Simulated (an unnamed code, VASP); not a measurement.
# SiC (Moissanite 3C) in two plane-wave programs, part 3 of 3

Wanted: the spread between two codes on one cell, functional and k mesh. The structure shown comes from an earlier run, which isn't shown and may have moved the atoms alone.

VASP 6.6.1 and the unnamed code.

So far: unnamed code: elastic constants, LDA, pair 1; VASP: elastic constants, LDA, pair 1; Comparison; the unnamed code: elastic constants, LDA, pair 2; VASP: elastic constants, LDA, pair 2; Side by side.

## 8. The unnamed code: elastic constants, LDA, pair 3

Level of this step: the unnamed code beside VASP: Kohn-Sham DFT, plane waves, LDA (unnamed code).

Elastic constants are differences of stresses under small strains, so they test the stress and the mesh. The cell compared in this pair holds 20.34 Å³, against 21.06 Å³ for the pair before.

The structure shown comes from an earlier run, which isn't shown and may have moved the atoms alone.

Contents of input.yaml:

```yaml
crystal:
  lattice:
    - [0.0, 2.1664011906, 2.1664011906]
    - [2.1664011906, 0.0, 2.1664011906]
    - [2.1664011906, 2.1664011906, 0.0]
  atoms:
    - { symbol: Si, position: [0.0, 0.0, 0.0] }
    - { symbol: C, position: [0.25, 0.25, 0.25] }
kpoints:
  mp_grid: { grid: [10, 10, 10] }
hamiltonian:
  xc: lda
scf:
  occupations: { method: gaussian, width: 0.02 }
output:
  forces: true
  stress: true
  eigenvalues: true
basis:
  ecutwfc: 290.0
elastic:
  mode: relaxed_ion
  stencil: two_point
```

The run is started by

```
$ dft run input.yaml --threads 4 --pin off --max-ram 8192MiB --backend cpu --events-out ev --progress --plain --runs-dir out
```

Numbers of over 12 decimals in the logs are rounded to 6 here.

The program printed:

```text
Warning: basis.ecutwfc = 290 eV is below the records' recommended 420 eV, and the density's cutoff is lower with it unless basis.ecutrho_ratio is high enough to keep the records' density cutoff: compare with a run at a higher cutoff
[...]
Crystal: 2 atoms, lattice volume = 20.335 Å³
Basis set: ecut = 290 eV, 259 PW (Γ)
[...]
2.000e-3       0.8375        -851.9884920       5   13676    259   relax 0 steps, max|allowed force component| 2.50e-16 eV/Å
[...]
δ    σ_23 (GPa)             F (eV)   n_scf  n_hpsi   n_pw
    -2.000e-3      -0.5154        -851.9884358       2   16891    259   relax 3 steps, max|allowed force component| 1.52e-7 eV/Å
     2.000e-3       0.5154        -851.9884358       2   17067    259   relax 2 steps, max|allowed force component| 3.33e-8 eV/Å
[key lines of the parts left out:]
SCF converged after 8 iterations
Free energy (F): -851.988380 eV
Fermi energy:    10.118947 eV
P = ⅓ Tr σ = -0.0206 GPa (-0.206 kbar)
```

Wall time 7.5 s (4 threads of Arm Neoverse N1, shared host); peak memory 0.3 GiB.

## 9. VASP: elastic constants, LDA, pair 3

The same cell, functional (in two slightly different forms), mesh and smearing now go to VASP, with its own data sets.

Contents of INCAR:

```
SYSTEM = SiC
PREC = Accurate
ENCUT = 600
EDIFF = 1E-08
NELM = 120
ISMEAR = 0
SIGMA = 0.02
LREAL = .FALSE.
ALGO = Normal
GGA = CA
NBANDS = 10
LORBIT = 11
LWAVE = .FALSE.
LCHARG = .FALSE.
ISIF = 3
IBRION = 6
NFREE = 2
POTIM = 0.015
NSW = 1
LASPH = .TRUE.
GGA_COMPAT = .FALSE.
EFERMI = MIDGAP
KPAR = 2
```

Contents of POSCAR:

```
SiC
1.0
    0.0000000000      2.1664011906      2.1664011906
    2.1664011906      0.0000000000      2.1664011906
    2.1664011906      2.1664011906      0.0000000000
Si C
1 1
Direct
    0.0000000000      0.0000000000      0.0000000000
    0.2500000000      0.2500000000      0.2500000000
```

Contents of KPOINTS:

```
Automatic mesh
0
Gamma
10 10 10
0 0 0
```

Potentials, in the order of the species: Si and C (LDA family, release 64).

The run is started by

```
$ mpirun -np 2 vasp_std
```

The program printed:

```text
[... set-up lines as in an earlier step ...]
 entering main loop
       N       E                     dE             d eps       ncg     rms          rms(c)
DAV:   1     0.351447383127E+01    0.35145E+01   -0.44417E+03   972   0.762E+02
DAV:   2    -0.180378220594E+02   -0.21552E+02   -0.20167E+02  1196   0.118E+02
DAV:   3    -0.187282920354E+02   -0.69047E+00   -0.68904E+00  1114   0.184E+01
DAV:   4    -0.187315265727E+02   -0.32345E-02   -0.32342E-02  1098   0.158E+00
[...]
DAV:  11    -0.166446480327E+02   -0.40674E-06   -0.31890E-06  1114   0.121E-02    0.131E-02
DAV:  12    -0.166446478051E+02    0.22757E-06   -0.67158E-07   986   0.426E-03    0.591E-04
DAV:  13    -0.166446478046E+02    0.55570E-09   -0.28160E-08  1034   0.112E-03
   1 F= -.16644648E+02 E0= -.16644648E+02  d E =0.000000E+00
[... from here on, the cycles between the ionic steps are left out ...]
   2 F= -.16638281E+02 E0= -.16638281E+02  d E =0.000000E+00
   3 F= -.16639576E+02 E0= -.16639576E+02  d E =0.000000E+00
   8 F= -.16640625E+02 E0= -.16640625E+02  d E =0.000000E+00
   9 F= -.16640625E+02 E0= -.16640625E+02  d E =0.000000E+00
  10 F= -.16640625E+02 E0= -.16640625E+02  d E =0.000000E+00
  11 F= -.16640625E+02 E0= -.16640625E+02  d E =0.000000E+00
  12 F= -.16640625E+02 E0= -.16640625E+02  d E =0.000000E+00
  13 F= -.16640625E+02 E0= -.16640625E+02  d E =0.000000E+00
  14 F= -.16642446E+02 E0= -.16642446E+02  d E =0.000000E+00
  15 F= -.16642446E+02 E0= -.16642446E+02  d E =0.000000E+00
  16 F= -.16642446E+02 E0= -.16642446E+02  d E =0.000000E+00
  17 F= -.16642446E+02 E0= -.16642446E+02  d E =0.000000E+00
 Finite differences progress:
  Degree of freedom:   8/  8
  Displacement:        2/  2
  Total:              16/ 16
```

From OUTCAR (step 9):

```text
  Total       -0.0455733     -0.0400087     -0.0400087      0.0000000      0.1289953      0.0000000
  in kB       -3.5906615     -3.1522369     -3.1522369      0.0000000     10.1633756      0.0000000
  external PRESSURE =      -3.2983785 kB  Pullay stress =       0.0000000 kB

 POSITION                                       TOTAL-FORCE (eV/Angst)
 -----------------------------------------------------------------------------------
      0.00000      0.00000      0.00000        -0.293499      0.000000      0.000000
      1.06820      1.08320      1.08320         0.293499      0.000000      0.000000
 -----------------------------------------------------------------------------------
    total drift:                                0.000046      0.000000      0.000000

  FREE ENERGIE OF THE ION-ELECTRON SYSTEM (eV)
  ---------------------------------------------------
  free  energy   TOTEN  =       -16.6424462039 eV

  energy  without entropy=      -16.6424462039  energy(sigma->0) =      -16.64244620

[... 3 further parts left out ...]
[key lines of the parts left out:]
E-fermi :   8.9402
```

Levels, forces or a CONTCAR printed for this step are those of its last displaced cell, not of the structure at rest.

## 10. Side by side

What differs besides the data sets and the points named for the pairs above, as far as they apply: the cutoff is 290 eV in the unnamed code and 600 eV in VASP; the unnamed code's log warns that its cutoff lies below the recommended one. Total energies have different zeros and are not compared.

The two programs side by side:

```
 quantity  unnamed  VASP  difference
C11 (GPa)   412.4  400.8     +2.89 %
C22 (GPa)   412.4  400.8     +2.89 %
C33 (GPa)   412.4  400.8     +2.89 %
C12 (GPa)   150.1  140.7     +6.65 %
C13 (GPa)   150.1  140.7     +6.65 %
C23 (GPa)   150.1  140.7     +6.65 %
C44 (GPa)   257.7  252.0     +2.25 %
C55 (GPa)   257.7  252.0     +2.25 %
C66 (GPa)   257.7  252.0     +2.25 %
```

## 11. Results

```
difference in C44 (elastic constants, LDA, pair 1) : 9.5 %
difference in C12 (elastic constants, LDA, pair 2) : 0.92 %
difference in C12 (elastic constants, LDA, pair 3) : 6.6 %
```

In words: The difference in C44 is 9.5 % (elastic constants, LDA, pair 1), beyond the 5 % picked in this series as the mark of a large difference. What causes the difference of the elastic constants, LDA, pair 1 pair stays open here. 4 further pairs of this series are not shown here. How closely two codes agree says nothing of how well the functional describes the real material.

## Correction: too coarse a k mesh for elastic constants

The run discussed here is from an earlier part, so its input isn't shown above.

The elastic constants of VASP's elastic run of SiC at LDA with a volume of 12.76 Å³ an atom come from the Γ point alone. They are small differences of stresses, which magnify any error of sampling. VASP doesn't warn of that. The tensor has a negative eigenvalue, which would make the crystal mechanically unstable.

Below, "first run" is VASP's elastic run of SiC at LDA with a volume of 12.76 Å³ an atom, whose input and log are not printed here. The reruns have denser meshes. The cell needs mending first: a single point on an 18×18×18 mesh shows a stress of up to 33.2 GPa on it. It is relaxed there (ISIF = 3; 2 runs), which takes its volume from 12.76 to 10.15 Å³ an atom, and the series runs on that cell. The relaxation frees the cell's shape and the atoms too, within their symmetry. So the new constants are those of the relaxed structure (space group No. 216), which lies 0.325 eV an atom below the first run's on that mesh, and needn't be the material's lowest.

The rerun's KPOINTS:

```
Automatic mesh
0
Gamma
12 12 12
0 0 0
```

The runs side by side:

| run | k mesh | volume (Å³/atom) | C11 (GPa) | C12 (GPa) | C44 (GPa) |
| --- | --- | --- | --- | --- | --- |
| first run | 1×1×1 | 12.76 | 250.3 | 43.1 | -208.3 |
| the same again | 1×1×1 | 12.76 | 250.3 | 43.1 | -208.3 |
| test | 10×10×10 | 10.15 | 402.0 | 141.8 | 252.8 |
| rerun | 12×12×12 | 10.15 | 402.0 | 141.8 | 252.8 |

The last two rows agree within 0.1 GPa, so the tabulated values have converged to about that. The first run was on 2 MPI ranks of Intel Xeon 6975P-C (Granite Rapids), shared host. The later ones used another build of VASP 6.6.1, on AMD EPYC (Zen 3 and Zen 4) in virtual machines on shared hosts.

C11 goes from 250.3 to 402.0 GPa (+60.6 %), C12 goes from 43.1 to 141.8 GPa and C44 goes from -208.3 to 252.8 GPa. The rerun's tensor is that of a stable crystal, so the instability came from the set-up. The first constants, modes and cell are no properties of SiC. The unnamed code's run of that pair had the same setting and wasn't repeated, so the pair only shows how the two programs differ on such a set-up.

[Lines on the potential files, build, host, timing and source positions are cut from VASP's logs without a mark.]

[Logs are printed without paths, hosts, clocks, repeated set-up lines and the standing remarks that a program may print on its own settings, such as how far it seeks lower states.]

[Hosts, paths, dates, database ids (printed as entryN), source tags and the programs' standing remarks are cut or masked in the printed files.]

[VASP runs that did not converge can be left out without a line of their own.]
